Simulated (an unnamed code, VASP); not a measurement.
**PtSe2 in two plane-wave programs**

One calculation is typed for both programs; each brings its own data sets. How far apart do they land? The cell is taken from a series of runs on this material, whose earlier steps may have relaxed, scaled, displaced or heated it; both programs get it as it stands.

Calculated with the unnamed code; plane waves, with VASP 6.6.1 beside it; PBE.

### Step 1. The starting structure

The cell holds 3 atoms: 1 Pt and 2 Se. Its edges and angles: a = 3.748 Å, b = 3.720 Å, c = 29.927 Å, α = 90.0°, β = 90.0°, γ = 120.2°. Vacuum lies along c.

Structure file:

```
Pt Se
1.0
     3.74816    0.00000    0.00000
    -1.87408    3.21354    0.00000
     0.00000    0.00000   29.92720
Pt Se
1 2
Direct
  0.00000 0.00000 0.33414
  0.33441 0.66882 0.37820
  0.66559 0.33118 0.29009
```

### Step 2. VASP: zone-centre phonons, PBE, pair 1

Second derivatives magnify differences that forces hide, and they need a tight electronic threshold.

Lines of VASP's logs that name or quote its potential files are left out.

Input file INCAR:

```
SYSTEM = PtSe2
PREC = Accurate
ENCUT = 500
EDIFF = 1E-08
NELM = 120
ISMEAR = 0
SIGMA = 0.01
LREAL = .FALSE.
ALGO = Normal
GGA = PE
NBANDS = 17
LASPH = .TRUE.
LORBIT = 11
LWAVE = .FALSE.
LCHARG = .FALSE.
ISIF = 2
LDIPOL = .TRUE.
IDIPOL = 3
DIPOL = 0.5 0.5 0.334
LVHAR = .TRUE.
IBRION = 8
GGA_COMPAT = .FALSE.
EFERMI = MIDGAP
NELMDL = -8
KPAR = 2
```

Input file POSCAR:

```
PtSe2
1.0
    3.7481554773      0.0000000000      0.0000000000
   -1.8740777386      3.2135378820      0.0000000000
    0.0000000000      0.0000000000     29.9272000000
Pt Se
1 2
Direct
    0.0000000000      0.0000000000      0.3341441899
    0.3344117915      0.6688235830      0.3781995249
    0.6655882085      0.3311764170      0.2900888549
```

Input file KPOINTS:

```
Automatic mesh
0
Gamma
9 9 1
0 0 0
```

The projector-augmented-wave data sets are Pt and Se (PBE family, release 64).

On the command line:

```console
$ mpirun -np 2 vasp_std
```

Numbers of over 12 decimals in the logs are rounded to 6 here.

Output:

```text
[banner, memory and clock lines left out]
running    2 mpi-ranks, on    1 nodes
 distrk:  each k-point on    1 cores,    2 groups
 distr:  one band on    1 cores,    1 groups

 POSCAR found type information on POSCAR PtSe
 POSCAR found :  2 types and       3 ions
 LDA part: xc-table for (Slater+PW92), standard interpolation
 POSCAR, INCAR and KPOINTS ok, starting setup
 FFT: planning ... GRIDC
 FFT: planning ... GRID_SOFT
 FFT: planning ... GRID
 WAVECAR not read
 entering main loop
       N       E                     dE             d eps       ncg     rms          rms(c)
DAV:   1     0.174027501134E+03    0.17403E+03   -0.66342E+03   850   0.872E+02
DAV:   2     0.481241262499E+01   -0.16922E+03   -0.16082E+03  1447   0.155E+02
DAV:   3    -0.148417485885E+02   -0.19654E+02   -0.19548E+02  1084   0.683E+01
DAV:   4    -0.151403999646E+02   -0.29865E+00   -0.29815E+00  1124   0.101E+01
DAV:   5    -0.151458379259E+02   -0.54380E-02   -0.54356E-02  1207   0.125E+00
DAV:   6    -0.151459873681E+02   -0.14944E-03   -0.14944E-03  1117   0.197E-01
DAV:   7    -0.151459940910E+02   -0.67230E-05   -0.67228E-05  1319   0.357E-02
DAV:   8    -0.151459941950E+02   -0.10395E-06   -0.10394E-06  1117   0.342E-03    0.121E+01
DAV:   9    -0.145088397818E+02    0.63715E+00   -0.48630E+00   961   0.201E+01    0.677E+00
DAV:  10    -0.143491126306E+02    0.15973E+00   -0.14339E+00   942   0.116E+01    0.312E+00
DAV:  11    -0.142966184898E+02    0.52494E-01   -0.11295E-01  1067   0.332E+00    0.700E-01
DAV:  12    -0.142931290580E+02    0.34894E-02   -0.27873E-02  1220   0.137E+00    0.211E-01
DAV:  13    -0.142932530593E+02   -0.12400E-03   -0.13744E-03  1133   0.254E-01    0.197E-01
DAV:  14    -0.142935114820E+02   -0.25842E-03   -0.31698E-04  1101   0.158E-01    0.182E-01
[...]
DAV:  27    -0.142934931494E+02   -0.69088E-06   -0.22777E-08   893   0.606E-04    0.518E-04
DAV:  28    -0.142934934713E+02   -0.32189E-06   -0.24145E-08   975   0.718E-04    0.554E-04
DAV:  29    -0.142934935821E+02   -0.11079E-06   -0.33149E-09   927   0.330E-04    0.155E-04
DAV:  30    -0.142934936472E+02   -0.65115E-07    0.31827E-10   871   0.970E-05    0.666E-05
DAV:  31    -0.142934937752E+02   -0.12796E-06   -0.84326E-10   804   0.120E-04    0.637E-05
DAV:  32    -0.142934937978E+02   -0.22618E-07    0.64833E-10   867   0.484E-05    0.195E-05
DAV:  33    -0.142934938106E+02   -0.12778E-07    0.71146E-10   783   0.337E-05    0.239E-05
DAV:  34    -0.142934938114E+02   -0.83833E-09    0.77206E-10   889   0.161E-05
   1 F= -.14293494E+02 E0= -.14293494E+02  d E =0.000000E+00
 Linear response reoptimize wavefunctions to high precision
DAV:   1    -0.142934938125E+02   -0.10391E-08    0.78819E-10   782   0.733E-06
DAV:   2    -0.142934938125E+02    0.14552E-10    0.78780E-10   927   0.230E-06
 Linear response DOF=           6
 Linear response progress:
  Degree of freedom:   1/  6
       N       E                     dE             d eps       ncg     rms          rms(c)
RMM:   1    -0.253271530838E+00   -0.25327E+00   -0.25134E-01  1539   0.332E+00
RMM:   2    -0.246589262184E+00    0.66823E-02   -0.76617E-03  1310   0.519E-01    0.212E-01
RMM:   3    -0.246434179374E+00    0.15508E-03   -0.47653E-04  1283   0.131E-01    0.128E-01
RMM:   4    -0.247028808107E+00   -0.59463E-03   -0.77419E-04  1339   0.154E-01    0.233E-02
RMM:   5    -0.247002807855E+00    0.26000E-04   -0.48302E-05  1344   0.429E-02    0.991E-03
RMM:   6    -0.247011801966E+00   -0.89941E-05   -0.83324E-06  1404   0.161E-02    0.184E-03
RMM:   7    -0.246997840358E+00    0.13962E-04   -0.13787E-06  1450   0.651E-03    0.123E-03
RMM:   8    -0.246988655943E+00    0.91844E-05   -0.17319E-07  1407   0.226E-03    0.176E-04
RMM:   9    -0.246986674529E+00    0.19814E-05   -0.41347E-09  1516   0.673E-04    0.206E-04
RMM:  10    -0.246987493487E+00   -0.81896E-06    0.16405E-10  1488   0.447E-04    0.313E-05
RMM:  11    -0.246987823989E+00   -0.33050E-06    0.25574E-08  1543   0.956E-05    0.133E-05
RMM:  12    -0.246987965861E+00   -0.14187E-06    0.55266E-08  1530   0.350E-05    0.271E-06
RMM:  13    -0.246987980203E+00   -0.14343E-07   -0.44224E-09  1578   0.173E-05    0.288E-06
RMM:  14    -0.246987958515E+00    0.21689E-07   -0.63145E-08  1526   0.176E-05    0.256E-07
RMM:  15    -0.246987956811E+00    0.17038E-08    0.44146E-09  1375   0.147E-05    0.304E-07
 first order change of Fermi-energy   0.10108E-02
 force on displaced ion       1 direction 1 : -14.959   0.000   0.000
 Linear response progress:
  Degree of freedom:   2/  6
       N       E                     dE             d eps       ncg     rms          rms(c)
RMM:   1    -0.252659694080E+00   -0.25266E+00   -0.24638E-01  1583   0.332E+00
RMM:   2    -0.246518919085E+00    0.61408E-02   -0.75556E-03  1309   0.518E-01    0.213E-01
RMM:   3    -0.246366167047E+00    0.15275E-03   -0.48659E-04  1284   0.132E-01    0.128E-01
RMM:   4    -0.246971444534E+00   -0.60528E-03   -0.78745E-04  1361   0.156E-01    0.237E-02
RMM:   5    -0.246946955614E+00    0.24489E-04   -0.48820E-05  1446   0.428E-02    0.107E-02
RMM:   6    -0.246952537054E+00   -0.55814E-05   -0.11524E-05  1512   0.178E-02    0.406E-03
RMM:   7    -0.246950220466E+00    0.23166E-05   -0.14399E-06  1513   0.591E-03    0.108E-03
RMM:   8    -0.246938330129E+00    0.11890E-04   -0.14455E-07  1509   0.207E-03    0.699E-04
[...]
RMM:   8    -0.275039372306E+00   -0.23441E-04   -0.40436E-06  1510   0.734E-03    0.204E-03
RMM:   9    -0.275081239843E+00   -0.41868E-04   -0.35614E-06  1521   0.567E-03    0.973E-04
RMM:  10    -0.275117864391E+00   -0.36625E-04   -0.18836E-06  1515   0.367E-03    0.466E-04
RMM:  11    -0.275124090261E+00   -0.62259E-05   -0.68399E-07  1575   0.163E-03    0.280E-04
RMM:  12    -0.275125963361E+00   -0.18731E-05   -0.91555E-07  1589   0.106E-03    0.184E-04
RMM:  13    -0.275125138335E+00    0.82503E-06   -0.76339E-07  1621   0.912E-04    0.137E-04
RMM:  14    -0.275124484599E+00    0.65374E-06    0.20311E-06  1592   0.392E-04    0.547E-05
RMM:  15    -0.275122717581E+00    0.17670E-05    0.12957E-06  1642   0.353E-04    0.538E-05
RMM:  16    -0.275121026812E+00    0.16908E-05    0.40989E-07  1605   0.158E-04    0.190E-05
RMM:  17    -0.275120140968E+00    0.88584E-06   -0.17561E-07  1591   0.878E-05    0.104E-05
RMM:  18    -0.275119590874E+00    0.55009E-06   -0.88032E-08  1588   0.622E-05    0.434E-06
RMM:  19    -0.275119593259E+00   -0.23842E-08   -0.10863E-08  1559   0.261E-05    0.200E-06
 first order change of Fermi-energy   0.19522E+00
 force on displaced ion       1 direction 3 :  -0.000  -0.065 -15.438
 Linear response progress:
  Degree of freedom:   4/  6
       N       E                     dE             d eps       ncg     rms          rms(c)
RMM:   1    -0.759376966556E-01   -0.75938E-01    0.61477E-02  3353   0.150E+00
RMM:   2    -0.752712543884E-01    0.66644E-03   -0.23151E-03  2188   0.244E-01    0.106E-01
RMM:   3    -0.752710984564E-01    0.15593E-06   -0.96041E-05  2266   0.512E-02    0.608E-02
RMM:   4    -0.753236914115E-01   -0.52593E-04   -0.30227E-05  2386   0.363E-02    0.574E-03
RMM:   5    -0.753133569725E-01    0.10334E-04   -0.58460E-07  2478   0.589E-03    0.203E-03
RMM:   6    -0.753070224622E-01    0.63345E-05   -0.60531E-08  2494   0.227E-03    0.421E-04
RMM:   7    -0.753079662732E-01   -0.94381E-06    0.27604E-08  2512   0.673E-04    0.187E-04
RMM:   8    -0.753083629528E-01   -0.39668E-06   -0.38074E-08  2513   0.314E-04    0.663E-05
RMM:   9    -0.753082788442E-01    0.84109E-07   -0.15180E-07  2549   0.960E-05    0.364E-05
RMM:  10    -0.753082335857E-01    0.45259E-07   -0.15685E-08  2503   0.749E-05    0.128E-05
RMM:  11    -0.753082403977E-01   -0.68121E-08   -0.28638E-08  2585   0.301E-05    0.500E-06
 first order change of Fermi-energy  -0.63052E-03
 force on displaced ion       2 direction 1 :  -7.949   0.001   0.000
 Linear response progress:
  Degree of freedom:   5/  6
       N       E                     dE             d eps       ncg     rms          rms(c)
RMM:   1    -0.757135820843E-01   -0.75714E-01    0.60948E-02  2044   0.150E+00
RMM:   2    -0.750759501049E-01    0.63763E-03   -0.23322E-03  1338   0.241E-01    0.105E-01
RMM:   3    -0.750723866479E-01    0.35635E-05   -0.84348E-05  1381   0.508E-02    0.606E-02
RMM:   4    -0.751260401542E-01   -0.53654E-04   -0.35158E-05  1459   0.360E-02    0.591E-03
RMM:   5    -0.751180872046E-01    0.79529E-05   -0.23545E-06  1546   0.645E-03    0.311E-03
RMM:   6    -0.751122086533E-01    0.58786E-05    0.37133E-08  1531   0.309E-03    0.105E-03
RMM:   7    -0.751099793192E-01    0.22293E-05    0.88827E-08  1526   0.117E-03    0.309E-04
RMM:   8    -0.751109301927E-01   -0.95087E-06   -0.50760E-08  1542   0.560E-04    0.823E-05
RMM:   9    -0.751108743933E-01    0.55799E-07   -0.24395E-08  1564   0.144E-04    0.430E-05
RMM:  10    -0.751107954254E-01    0.78968E-07   -0.48582E-08  1550   0.665E-05    0.219E-05
RMM:  11    -0.751107766706E-01    0.18755E-07   -0.92188E-08  1549   0.563E-05    0.509E-06
RMM:  12    -0.751107935334E-01   -0.16863E-07   -0.54510E-08  1588   0.188E-05    0.290E-06
RMM:  13    -0.751108046028E-01   -0.11069E-07    0.22035E-09  1493   0.171E-05    0.829E-07
RMM:  14    -0.751108058291E-01   -0.12263E-08   -0.47635E-08  1416   0.136E-05    0.569E-07
 first order change of Fermi-energy   0.65423E+00
 force on displaced ion       2 direction 2 :  -0.000  -8.076  -0.038
 Linear response progress:
  Degree of freedom:   6/  6
       N       E                     dE             d eps       ncg     rms          rms(c)
RMM:   1    -0.121901633482E+00   -0.12190E+00    0.15031E-02  2302   0.156E+00
RMM:   2    -0.110982931875E+00    0.10919E-01   -0.46449E-03  1485   0.401E-01    0.244E-01
RMM:   3    -0.109319374336E+00    0.16636E-02   -0.14874E-02  1550   0.438E-01    0.232E-01
RMM:   4    -0.106835986148E+00    0.24834E-02   -0.19275E-03  1484   0.181E-01    0.859E-02
RMM:   5    -0.106803960618E+00    0.32026E-04   -0.35853E-04  1522   0.794E-02    0.168E-02
RMM:   6    -0.106945723352E+00   -0.14176E-03   -0.85201E-06  1525   0.166E-02    0.890E-03
RMM:   7    -0.107025325466E+00   -0.79602E-04   -0.98516E-07  1540   0.796E-03    0.383E-03
RMM:   8    -0.107073687446E+00   -0.48362E-04   -0.11065E-06  1507   0.439E-03    0.209E-03
RMM:   9    -0.107114641728E+00   -0.40954E-04   -0.66489E-07  1540   0.363E-03    0.104E-03
RMM:  10    -0.107163612809E+00   -0.48971E-04   -0.17000E-06  1524   0.340E-03    0.621E-04
RMM:  11    -0.107185703227E+00   -0.22090E-04   -0.14273E-06  1560   0.231E-03    0.285E-04
RMM:  12    -0.107187337285E+00   -0.16341E-05   -0.46597E-07  1601   0.788E-04    0.154E-04
RMM:  13    -0.107189949203E+00   -0.26119E-05   -0.13013E-06  1600   0.870E-04    0.721E-05
RMM:  14    -0.107188611439E+00    0.13378E-05   -0.96134E-07  1635   0.378E-04    0.471E-05
RMM:  15    -0.107187708588E+00    0.90285E-06   -0.74400E-07  1645   0.300E-04    0.344E-05
RMM:  16    -0.107186551398E+00    0.11572E-05    0.27127E-07  1628   0.141E-04    0.133E-05
RMM:  17    -0.107185875304E+00    0.67609E-06   -0.14467E-07  1604   0.774E-05    0.908E-06
RMM:  18    -0.107185478852E+00    0.39645E-06   -0.17998E-07  1609   0.605E-05    0.320E-06
RMM:  19    -0.107185410366E+00    0.68485E-07   -0.47683E-08  1560   0.404E-05    0.161E-06
RMM:  20    -0.107185430139E+00   -0.19773E-07   -0.59010E-08  1477   0.276E-05    0.132E-06
RMM:  21    -0.107185496510E+00   -0.66371E-07   -0.40936E-08  1471   0.279E-05    0.704E-07
RMM:  22    -0.107185546734E+00   -0.50224E-07   -0.36255E-08  1451   0.255E-05    0.543E-07
RMM:  23    -0.107185606794E+00   -0.60059E-07   -0.37120E-08  1479   0.254E-05    0.287E-07
RMM:  24    -0.107185628384E+00   -0.21591E-07   -0.36822E-08  1364   0.246E-05    0.917E-08
 first order change of Fermi-energy   0.30771E+00
 force on displaced ion       2 direction 3 :  -0.000  -0.043  -9.913
 Linear response finished
```

Hardware: 2 MPI ranks of Intel Xeon Platinum 8259CL at 2.50GHz (Skylake/Cascade Lake), shared host.

Parts of OUTCAR (step 2):

```text
ion  position               nearest neighbor table
   1  0.000  0.000  0.334-   2 2.52   3 2.52   2 2.53   3 2.53   2 2.53   3 2.53
   2  0.334  0.669  0.378-   1 2.52   1 2.53   1 2.53
   3  0.666  0.331  0.290-   1 2.52   1 2.53   1 2.53

  LATTYP: Found a base centered orthorhombic cell.
 ALAT       =     3.7481554773
 B/A-ratio  =     1.7147302995
 C/A-ratio  =     7.9845140313

 Subroutine GETGRP returns: Found  4 space group operations
 (whereof  2 operations were pure point group operations)

The static configuration has the point symmetry C_1h.
 The point group associated with its full space group is C_2h.

 Found     25 irreducible k-points:

   k-points           NKPTS =     25   k-points in BZ     NKDIM =     25   number of bands    NBANDS=     17

   dimension x,y,z NGX =    28 NGY =   28 NGZ =  224
   dimension x,y,z NGXF=    56 NGYF=   56 NGZF=  448

   ENCUT  =  500.0 eV  36.75 Ry    6.06 a.u.   6.83  6.78 54.56*2*pi/ulx,y,z

   NELECT =      22.0000    total number of electrons

 k-points in reciprocal lattice and weights: Automatic mesh
   0.00000000  0.00000000  0.00000000       0.012
   0.11111111 -0.00000000  0.00000000       0.049
   0.22222222 -0.00000000  0.00000000       0.049
   0.33333333 -0.00000000  0.00000000       0.049
   0.44444444 -0.00000000  0.00000000       0.049
   0.00000000  0.11111111  0.00000000       0.025
   0.11111111  0.11111111  0.00000000       0.049
   0.22222222  0.11111111  0.00000000       0.049
   0.33333333  0.11111111  0.00000000       0.049
[...]
0.00000000  0.44444444  0.00000000       0.025
   0.11111111  0.44444444  0.00000000       0.025

 dipolmoment           0.000000      0.000000      0.000000 electrons x Angstroem

 average (electrostatic) potential at core
       1 -77.9169       2 -61.8840       3 -61.8840

  Total        0.1282114      0.5243738     -0.0163223      0.0000000      0.0001192      0.0000000
  in kB        0.5698624      2.3306899     -0.0725481      0.0000000      0.0005299      0.0000000
  external PRESSURE =       0.9426681 kB  Pullay stress =       0.0000000 kB

  energy-cutoff  :      500.00
  volume of cell :      360.47
      direct lattice vectors                 reciprocal lattice vectors
     3.748155477  0.000000000  0.000000000     0.266797897  0.155591755  0.000000000
    -1.874077739  3.213537882  0.000000000     0.000000000  0.311183511  0.000000000
     0.000000000  0.000000000 29.927200000     0.000000000  0.000000000  0.033414419

 POSITION                                       TOTAL-FORCE (eV/Angst)
 -----------------------------------------------------------------------------------
      0.00000      0.00000     10.00000         0.000000      0.000000      0.000000
      0.00000      2.14929     11.31845         0.000000      0.000091     -0.000804
      1.87408      1.06425      8.68155        -0.000000     -0.000091      0.000804
 -----------------------------------------------------------------------------------
    total drift:                                0.000000      0.000001     -0.000004

 Eigenvectors and eigenvalues of the dynamical matrix
 ----------------------------------------------------

   1 f  =    6.730562 THz    42.289369 2PiTHz  224.507388 cm-1    27.835356 meV
             X         Y         Z           dx          dy          dz
      0.000000  0.000000 10.000000    -0.000000   -0.058301   -0.651219
      0.000000  2.149290 11.318453     0.000000    0.045955    0.533053
      1.874078  1.064248  8.681547     0.000000    0.045955    0.533053

   2 f  =    6.532098 THz    41.042381 2PiTHz  217.887331 cm-1    27.014574 meV
             X         Y         Z           dx          dy          dz
      0.000000  0.000000 10.000000    -0.000000   -0.666218    0.057394
      0.000000  2.149290 11.318453     0.000000    0.523703   -0.046523
      1.874078  1.064248  8.681547     0.000000    0.523703   -0.046523

   3 f  =    6.473596 THz    40.674805 2PiTHz  215.935928 cm-1    26.772631 meV
             X         Y         Z           dx          dy          dz
      0.000000  0.000000 10.000000     0.668727   -0.000000    0.000000
      0.000000  2.149290 11.318453    -0.525740    0.000000   -0.000000
      1.874078  1.064248  8.681547    -0.525740    0.000000   -0.000000

   4 f  =    5.953959 THz    37.409828 2PiTHz  198.602694 cm-1    24.623585 meV
             X         Y         Z           dx          dy          dz
      0.000000  0.000000 10.000000    -0.000000    0.000000   -0.000000
      0.000000  2.149290 11.318453     0.000000    0.008679    0.707054
      1.874078  1.064248  8.681547    -0.000000   -0.008679   -0.707054

   5 f  =    5.137984 THz    32.282907 2PiTHz  171.384704 cm-1    21.248986 meV
             X         Y         Z           dx          dy          dz
      0.000000  0.000000 10.000000     0.000000    0.000000    0.000000
      0.000000  2.149290 11.318453     0.000000    0.707054   -0.008679
      1.874078  1.064248  8.681547    -0.000000   -0.707054    0.008679

   6 f  =    5.103047 THz    32.063388 2PiTHz  170.219316 cm-1    21.104496 meV
             X         Y         Z           dx          dy          dz
      0.000000  0.000000 10.000000    -0.000000   -0.000000    0.000000
      0.000000  2.149290 11.318453     0.707107   -0.000000    0.000000
      1.874078  1.064248  8.681547    -0.707107    0.000000   -0.000000

   7 f/i=    0.000768 THz     0.004828 2PiTHz    0.025632 cm-1     0.003178 meV
             X         Y         Z           dx          dy          dz
      0.000000  0.000000 10.000000     0.000000   -0.743459    0.004454
      0.000000  2.149290 11.318453     0.000000   -0.472881    0.002831
      1.874078  1.064248  8.681547     0.000000   -0.472881    0.002831

   8 f/i=    0.001105 THz     0.006946 2PiTHz    0.036874 cm-1     0.004572 meV
             X         Y         Z           dx          dy          dz
      0.000000  0.000000 10.000000     0.743508    0.000000   -0.000000
      0.000000  2.149290 11.318453     0.472861    0.000000   -0.000000
      1.874078  1.064248  8.681547     0.472861    0.000000   -0.000000

   9 f/i=    0.135622 THz     0.852139 2PiTHz    4.523867 cm-1     0.560888 meV
             X         Y         Z           dx          dy          dz
      0.000000  0.000000 10.000000    -0.000000   -0.004733   -0.756703
      0.000000  2.149290 11.318453    -0.000000   -0.002610   -0.462258
      1.874078  1.064248  8.681547    -0.000000   -0.002610   -0.462258

 ELASTIC MODULI CONTR FROM IONIC RELAXATION (kBar)
 Direction    XX          YY          ZZ          XY          YZ          ZX
 --------------------------------------------------------------------------------
 XX        -149.6326    -81.4946   -146.4861     -0.0000     66.7900      0.0000
 YY         -81.4946   -156.5642   -147.9313     -0.0000    -72.2985     -0.0000
 ZZ        -146.4861   -147.9313   -184.8080     -0.0000     -0.6354     -0.0000
 XY          -0.0000     -0.0000     -0.0000    -36.4355     -0.0000     66.5101
 YZ          66.7900    -72.2985     -0.6354     -0.0000   -135.0912     -0.0000
 ZX           0.0000     -0.0000     -0.0000     66.5101     -0.0000   -121.4088
 --------------------------------------------------------------------------------

 vacuum level on the upper side and lower side of the slab         1.873         1.873
```

The gap is read on the k-mesh alone, so it is an upper bound where the band edges lie off the mesh. Energies printed during the response cycles are not total energies of the cell.

### A check: the dipole correction in a response run

The input of VASP's phonon run in step 2 combines linear response (IBRION = 8) with the dipole correction (LDIPOL). VASP doesn't warn of that, but in this version the combination can spoil the modes that move atoms along the normal.

The rerun leaves the dipole correction out. Changes to INCAR:

```diff
-LDIPOL = .TRUE.
-IDIPOL = 3
-DIPOL = 0.5 0.5 0.334
-LVHAR = .TRUE.
```

VASP rounds the bands to 24 for these ranks. The runs of the test:

| run | LDIPOL |
| --- | --- |
| first run | on |
| rerun | off |
| finite displacements | on |

The modes in cm⁻¹, with imaginary ones negative and each column sorted, so that a row need not be the same vibration throughout:

| no. | first run | rerun | finite displacements |
| --- | --- | --- | --- |
| 1 | -4.5 | 0.0 | 0.0 |
| 2 | 0.0 | 0.0 | 0.0 |
| 3 | 0.0 | 0.0 | 0.0 |
| 4 | 170.2 | 170.2 | 170.2 |
| 5 | 171.4 | 171.4 | 171.4 |
| 6 | 198.6 | 198.4 | 198.3 |
| 7 | 215.9 | 215.9 | 216.0 |
| 8 | 217.9 | 217.9 | 217.9 |
| 9 | 224.5 | 223.6 | 223.5 |

Finite displacements (IBRION = 6) are an independent check, and do work with the dipole correction. Row by row, the rerun and that check differ by at most 0.1 cm⁻¹. The first run was on 2 MPI ranks of Intel Xeon Platinum 8259CL at 2.50GHz (Skylake/Cascade Lake), shared host. The new runs used another build of VASP 6.6.1, on 16 MPI ranks of AMD EPYC (Zen 4) in a virtual machine, shared host.

Row by row, the first run and the rerun differ by at most 4.5 cm⁻¹. The other numbers above are still those of the first settings.

[end of part 1 of 2]

[Lines on the potential files, build, host, timing and source positions are cut from VASP's logs without a mark.]

[Logs are printed without paths, hosts, clocks, repeated set-up lines and the standing remarks that a program may print on its own settings, such as how far it seeks lower states.]

[Hosts, paths, dates, database ids (printed as entryN), source tags and the programs' standing remarks are cut or masked in the printed files.]

[VASP runs that did not converge can be left out without a line of their own.]
